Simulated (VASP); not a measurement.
# MgO (P-6m2) in VASP: a series of runs, part 2 of 2

VASP 6.6.1. Earlier steps stand in the parts before.

## 3. Single point, LDA (strain +0.030 along x and y, +0.030 along z)

INCAR

```
SYSTEM = MgO
PREC = Accurate
ENCUT = 600
EDIFF = 1E-6
ISMEAR = 0
SIGMA = 0.05
LREAL = .FALSE.
LASPH = .TRUE.
NELM = 120
ALGO = Normal
ISIF = 2
LWAVE = .FALSE.
LCHARG = .TRUE.
LELF = .TRUE.
LVHAR = .TRUE.
NBANDS = 15
GGA_COMPAT = .FALSE.
```

KPOINTS

```
regular mesh
0
G
  9 9 8
  0 0 0
```

POSCAR

```
MgO
1.0
    3.0261615305      0.0000000000      0.0000000000
   -1.5130807653      2.6207327614      0.0000000000
    0.0000000000      0.0000000000      2.7600704000
Mg O
1 1
Direct
    0.0000000000      0.0000000000      0.0000000000
    0.3333333333      0.6666666667      0.5000000000
```

Potentials or basis: VASP PAW LDA potentials, release 64 (Mg_sv, O).

Launch:

```console
cat potpaw_LDA.64/Mg_sv/POTCAR potpaw_LDA.64/O/POTCAR > POTCAR
mpirun -np 1 vasp_std > vasp.out
```

OUTCAR:

```text
SYSTEM = MgO
   PREC = Accurate
   ENCUT = 600
   EDIFF = 1E-6
   ISMEAR = 0
   LREAL = .FALSE.
   LASPH = .TRUE.
   NELM = 120
   ISIF = 2

 ion  position               nearest neighbor table
   1  0.000  0.000  0.000-
   2  0.333  0.667  0.500-

  LATTYP: Found a hexagonal cell.
 ALAT       =     3.0261615305
 C/A-ratio  =     0.9120697531

  Lattice vectors:

 A1 = (   3.0261615305,   0.0000000000,   0.0000000000)
 A2 = (  -1.5130807653,   2.6207327614,   0.0000000000)
 A3 = (   0.0000000000,   0.0000000000,   2.7600704000)

Analysis of symmetry for initial positions (statically):
=====================================================================
 Subroutine PRICEL returns:
 Original cell was already a primitive cell.

 Routine SETGRP: Setting up the symmetry group for a
 hexagonal supercell.

 Subroutine GETGRP returns: Found 12 space group operations
 (whereof 12 operations were pure point group operations)
 out of a pool of 24 trial point group operations.

The static configuration has the point symmetry D_3h.

Analysis of symmetry for dynamics (positions and initial velocities):
=====================================================================
 Subroutine PRICEL returns:
 Original cell was already a primitive cell.

 Routine SETGRP: Setting up the symmetry group for a
 hexagonal supercell.

 Subroutine GETGRP returns: Found 12 space group operations
 (whereof 12 operations were pure point group operations)
 out of a pool of 24 trial point group operations.

The dynamic configuration has the point symmetry D_3h.

 Subroutine INISYM returns: Found 12 space group operations
 (whereof 12 operations are pure point group operations),
 and found     1 'primitive' translations

----------------------------------------------------------------------------------------

                                     Primitive cell

  volume of cell :      21.8895

  direct lattice vectors                    reciprocal lattice vectors
     3.026161531  0.000000000  0.000000000     0.330451627  0.190786336  0.000000000
    -1.513080765  2.620732761  0.000000000     0.000000000  0.381572671  0.000000000
[... 118 lines left out ...]
  energy-cutoff  :      600.00
  volume of cell :       21.89
 maximum number of plane-waves:       753
   NGX = 13   NGY = 13   NGZ = 11

 number of electron      16.0000016 magnetization

 Free energy of the ion-electron system (eV)
  ---------------------------------------------------
  ext. energy  EPLUGINS =         0.00000000
  ---------------------------------------------------
  free energy    TOTEN  =       -12.35807572 eV

  energy without entropy =      -12.35807572  energy(sigma->0) =      -12.35807572

 E-fermi :   2.3408     XC(G=0): -11.1147

 val. band max:        2.0978338012   @ k =   0.3333   0.3333   0.0000
 cond. band min:       4.4476016739   @ k =   0.0000   0.0000   0.0000
 fundamental gap:      2.3497678727
 Fermi energy:         2.3407643625

 k-point     1 :       0.0000    0.0000    0.0000
  band No.  band energies     occupation
      1     -70.5355      2.00000
      2     -38.0229      2.00000
      3     -38.0229      2.00000
      4     -37.9725      2.00000
      5     -14.6091      2.00000
      6       1.5570      2.00000
      7       1.5570      2.00000
      8       1.7135      2.00000
      9       4.4476      0.00000
     10      13.4404      0.00000
     11      16.6798      0.00000
     12      16.6798      0.00000
     13      20.8158      0.00000
     14      21.3379      0.00000
[... 401 lines left out ...]
      2     -38.0592      2.00000
      3     -38.0550      2.00000
      4     -37.9778      2.00000
      5     -13.4901      2.00000
      6      -1.2138      2.00000
      7      -1.1184      2.00000
      8       1.5175      2.00000
      9       9.7801      0.00000
     10      12.2544      0.00000
     11      13.2643      0.00000
     12      18.0785      0.00000
     13      18.8698      0.00000
     14      22.3360      0.00000
     15      24.5355      0.00000

 [... further k-points ...]

------------------------ aborting loop because EDIFF is reached ----------------------------------------

  FORCE on cell =-STRESS in cart. coord.  units (eV):
  Direction    XX          YY          ZZ          XY          YZ          ZX
  --------------------------------------------------------------------------------------
  -------------------------------------------------------------------------------------
  Total       -2.3152117     -2.3152117     -2.7967800      0.0000000     -0.0000000      0.0000000
  in kB     -169.4596465   -169.4596465   -204.7075631      0.0000000     -0.0000000      0.0000000
  external PRESSURE =    -181.2089520 kB  Pullay stress =       0.0000000 kB

 VOLUME and BASIS-vectors are now :
 -----------------------------------------------------------------------------
  energy-cutoff  :      600.00
  volume of cell :       21.89
      direct lattice vectors                 reciprocal lattice vectors
     3.026161531  0.000000000  0.000000000     0.330451627  0.190786336  0.000000000
    -1.513080765  2.620732761  0.000000000     0.000000000  0.381572671  0.000000000
     0.000000000  0.000000000  2.760070400     0.000000000  0.000000000  0.362309599

 POSITION                                       TOTAL-FORCE (eV/Angst)
 -----------------------------------------------------------------------------------
      0.00000      0.00000      0.00000         0.000000      0.000000      0.000000
     -0.00000      1.74716      1.38004        -0.000000      0.000000      0.000000
 -----------------------------------------------------------------------------------
    total drift:                                0.000000     -0.000000     -0.000000

  FREE ENERGIE OF THE ION-ELECTRON SYSTEM (eV)
  ---------------------------------------------------
  free  energy   TOTEN  =       -12.3580757163 eV

  energy  without entropy=      -12.3580757163  energy(sigma->0) =      -12.35807572
```

It took 5.7 s on 1 thread of Intel Xeon 6975P-C (Granite Rapids), shared host; peak memory 0.14 GiB.

What came out:

```
Free energy            : -12.3581 eV
Pressure               : -18.1 GPa
Band gap on the k mesh : 2.35 eV, indirect (least direct gap 2.73 eV)
```

Stress tensor (GPa, compression positive):
```
-16.95   0.00   0.00
  0.00 -16.95   0.00
  0.00   0.00 -20.47
```

Caveat: the cell differs from its parent crystal (strain +0.030 along x and y, +0.030 along z); the cutoff is under 1.25 times the usual one of these potentials, so pressure, stress and relaxed cells hold a basis-set (Pulay) error. A k mesh can miss the band edges.

## 4. Single point, LDA (strain +0.030 along x and y, -0.030 along z)

INCAR

```
PREC = Accurate
ENCUT = 600
EDIFF = 1E-6
ISMEAR = 0
SIGMA = 0.05
LREAL = F
LASPH = T
NELM = 120
ALGO = Normal
ISIF = 2
LWAVE = F
LCHARG = T
GGA = CA
LELF = T
LVHAR = T
NBANDS = 15
GGA_COMPAT = F
```

KPOINTS

```
Automatic mesh
0
Gamma
  9 9 8
```

POSCAR, as its differences from that of step 3:

```diff
@@ -4,3 +4,3 @@
    -1.5130807653      2.6207327614      0.0000000000
-    0.0000000000      0.0000000000      2.7600704000
+    0.0000000000      0.0000000000      2.5992896000
 Mg O
```

Launch:

```console
cat potpaw_LDA.64/Mg_sv/POTCAR potpaw_LDA.64/O/POTCAR > POTCAR
mpirun -np 1 vasp_std > vasp.out
```

Run time: 14 s. Hardware: 1 thread of AMD EPYC 7R43 (Zen 3), shared host; peak memory 0.11 GiB.

Results (log left out):

| Item | Value |
| --- | --- |
| Free energy | -12.4083 eV |
| Pressure | -10.9 GPa |
| Band gap on the k mesh | 2.33 eV, indirect (least direct gap 2.62 eV) |

Stress tensor (GPa, compression positive):
```
-20.35   0.00   0.00
  0.00 -20.35   0.00
  0.00   0.00   7.91
```

Levels at points of the mesh, in eV from the valence-band top:
```tsv
k point	band 6	band 7	band 8	band 9	band 10	band 11
(0.00, 0.00, 0.00)	-1.33	-1.33	-0.30	2.33	11.45	13.79
(0.00, 0.00, 0.50)	-5.55	-0.69	-0.69	7.13	8.58	16.48
```

Caveat: the cell differs from its parent crystal (strain +0.030 along x and y, -0.030 along z); the cutoff is under 1.25 times the usual one of these potentials, so pressure, stress and relaxed cells hold a basis-set (Pulay) error. A k mesh can miss the band edges.

## 5. Single point, LDA (strain +0.030 along x and y, +0.015 along z)

INCAR

```
SYSTEM = MgO
PREC = Accurate
ENCUT = 600
EDIFF = 1E-6
ISMEAR = 0
SIGMA = 0.05
LREAL = .FALSE.
LASPH = .TRUE.
NELM = 120
ALGO = Normal
ISIF = 2
LWAVE = .FALSE.
LCHARG = .FALSE.
GGA = CA
NBANDS = 15
GGA_COMPAT = .FALSE.
```

KPOINTS

```
regular mesh
0
G
  9 9 8
  0 0 0
```

POSCAR, as its differences from that of step 4:

```diff
@@ -4,3 +4,3 @@
    -1.5130807653      2.6207327614      0.0000000000
-    0.0000000000      0.0000000000      2.5992896000
+    0.0000000000      0.0000000000      2.7198752000
 Mg O
```

Launch:

```console
cat potpaw_LDA.64/Mg_sv/POTCAR potpaw_LDA.64/O/POTCAR > POTCAR
mpirun -np 1 vasp_std > vasp.out
```

It took 9.5 s on 1 thread of Intel Xeon Platinum 8488C (Sapphire Rapids), shared host; peak memory 0.13 GiB.

The run converged. Its results:

| Item | Value |
| --- | --- |
| Free energy | -12.3913 eV |
| Pressure | -16.6 GPa |
| Band gap on the k mesh | 2.37 eV, indirect (least direct gap 2.73 eV) |

Stress tensor (GPa, compression positive):
```
-17.83   0.00   0.00
  0.00 -17.83   0.00
  0.00   0.00 -14.22
```

Levels at points of the mesh, in eV from the valence-band top:
| k point | band 6 | band 7 | band 8 | band 9 | band 10 | band 11 |
| --- | --- | --- | --- | --- | --- | --- |
| (0.00, 0.00, 0.00) | -0.72 | -0.72 | -0.36 | 2.37 | 11.37 | 14.40 |
| (0.00, 0.00, 0.50) | -5.12 | -0.22 | -0.22 | 7.36 | 8.30 | 16.63 |

Caveat: the cell differs from its parent crystal (strain +0.030 along x and y, +0.015 along z); the cutoff is under 1.25 times the usual one of these potentials, so pressure, stress and relaxed cells hold a basis-set (Pulay) error. A k mesh can miss the band edges.

## 6. Single point, LDA (strain -0.015 along x and y, +0.000 along z)

INCAR

```
SYSTEM = MgO
PREC     = Accurate       ! precision mode
ENCUT    = 600            ! plane-wave cutoff, eV
EDIFF    = 1E-6           ! SCF threshold, eV
ISMEAR   = 0              ! smearing method
SIGMA    = 0.05           ! smearing width, eV
LREAL    = .FALSE.        ! projectors in reciprocal space
LASPH    = .TRUE.         ! aspherical terms in the spheres
NELM     = 120            ! most SCF steps
ALGO     = Normal         ! electronic algorithm
ISIF     = 2              ! what is computed and relaxed
LWAVE    = .FALSE.        ! write WAVECAR
LCHARG   = .TRUE.         ! write CHGCAR
LELF     = .TRUE.         ! ELF
LVHAR    = .TRUE.       
NBANDS   = 15             ! bands
GGA_COMPAT= .FALSE.
```

KPOINTS

```
Automatic mesh
0
G
  9 9 8
  0 0 0
```

POSCAR

```
MgO
1.0
    2.8939505899      0.0000000000      0.0000000000
   -1.4469752949      2.5062347281      0.0000000000
    0.0000000000      0.0000000000      2.6796800000
Mg O
1 1
Direct
    0.0000000000      0.0000000000      0.0000000000
    0.3333333333      0.6666666667      0.5000000000
```

Potentials or basis: VASP PAW LDA potentials, release 64 (Mg_sv, O).

Launch:

```console
cat potpaw_LDA.64/Mg_sv/POTCAR potpaw_LDA.64/O/POTCAR > POTCAR
mpirun -np 1 vasp_std > vasp.out
```

Wall time 6.5 s (1 thread of Intel Xeon 6975P-C (Granite Rapids), shared host); peak memory 0.13 GiB.

The run converged. Its results:

```yaml
Free_energy: -12.5318 eV
Pressure: -5.7 GPa
Band_gap_on_the_k_mesh: 3.21 eV, indirect (least direct gap 3.71 eV)
```

Stress tensor (GPa, compression positive):
```
 -2.93   0.00   0.00
  0.00  -2.93   0.00
  0.00   0.00 -11.24
```

Levels at points of the mesh, in eV from the valence-band top:
```tsv
k point	band 4	band 5	band 6	band 7	band 8	band 9	band 10	band 11	band 12	band 13
(0.00, 0.00, 0.00)	-39.68	-17.26	-0.50	-0.50	-0.50	3.21	11.69	15.81	15.81	20.18
(0.00, 0.00, 0.50)	-39.73	-16.09	-5.56	0.00	0.00	8.55	9.07	17.61	17.61	18.70
```

Caveat: the cell differs from its parent crystal (strain -0.015 along x and y, +0.000 along z); the cutoff is under 1.25 times the usual one of these potentials, so pressure, stress and relaxed cells hold a basis-set (Pulay) error.

## 7. The runs side by side

```csv
cell,gap on the mesh (eV),pressure (GPa)
"a = 2.938, b = 2.938, c = 2.760 Å, angles 90.0, 90.0, 120.0°, 2 atoms",2.67,-13.2
"a = 3.026, b = 3.026, c = 2.760 Å, angles 90.0, 90.0, 120.0°, 2 atoms",2.35,-18.1
"a = 3.026, b = 3.026, c = 2.599 Å, angles 90.0, 90.0, 120.0°, 2 atoms",2.33,-10.9
"a = 3.026, b = 3.026, c = 2.720 Å, angles 90.0, 90.0, 120.0°, 2 atoms",2.37,-16.6
"a = 2.894, b = 2.894, c = 2.680 Å, angles 90.0, 90.0, 120.0°, 2 atoms",3.21,-5.7
```

Alike in all rows: task single point; level LDA; potentials or basis VASP PAW LDA potentials, release 64 (Mg_sv, O); no spin polarisation; k mesh 9 × 9 × 8; cutoff (eV) 600; smearing gaussian 0.05 eV.

Caveats: the cutoff is under 1.25 times the usual one of these potentials, so pressure, stress and relaxed cells hold a basis-set (Pulay) error.

Absolute energies hang on the potentials; compare differences alone.

A closer look at the VASP input:

There is a fault in the input of the VASP runs behind these results. With these potentials the plane-wave cutoff is too low for an accurate stress. An incomplete basis shows most in the stress, where it acts as a false pressure (Pulay stress), and so also in a relaxed cell. The usual choice for stresses is about 1.3 times the largest ENMAX.

The runs in the next table were repeated with the change shown and all else as before.

| run | change | quantity | first run | second run |
| --- | --- | --- | --- | --- |
| step 6: MgO, LDA, 9×9×8 mesh, Mg_sv, input cell of 9.72 Å³ per atom | ENCUT 600 → 650 | pressure (GPa) | -5.70 | -6.04 |
| step 4: MgO, LDA, 9×9×8 mesh, Mg_sv, input cell of 10.31 Å³ per atom | ENCUT 600 → 650 | pressure (GPa) | -10.93 | -11.24 |
| MgO, LDA, 9×9×8 mesh, Mg_sv, input cell of 10.32 Å³ per atom; its input isn't in this part, but step 7 uses its results | ENCUT 600 → 650 | pressure (GPa) | -13.17 | -13.48 |
| step 3: MgO, LDA, 9×9×8 mesh, Mg_sv, input cell of 10.94 Å³ per atom | ENCUT 600 → 650 | pressure (GPa) | -18.12 | -18.42 |
| step 5: MgO, LDA, 9×9×8 mesh, Mg_sv, input cell of 10.79 Å³ per atom | ENCUT 600 → 650 | pressure (GPa) | -16.62 | -16.93 |

As far as this setting goes, the second runs' values are the better ones. The other settings and the input cells are as before, and weren't tested. What the text above works out from the first values needs another look.

All runs used VASP 6.6.1, the later ones in a build with local bug fixes that don't change this comparison. The second runs took 5.6 s to 13 s each on one core of an Intel Xeon, on a shared host.
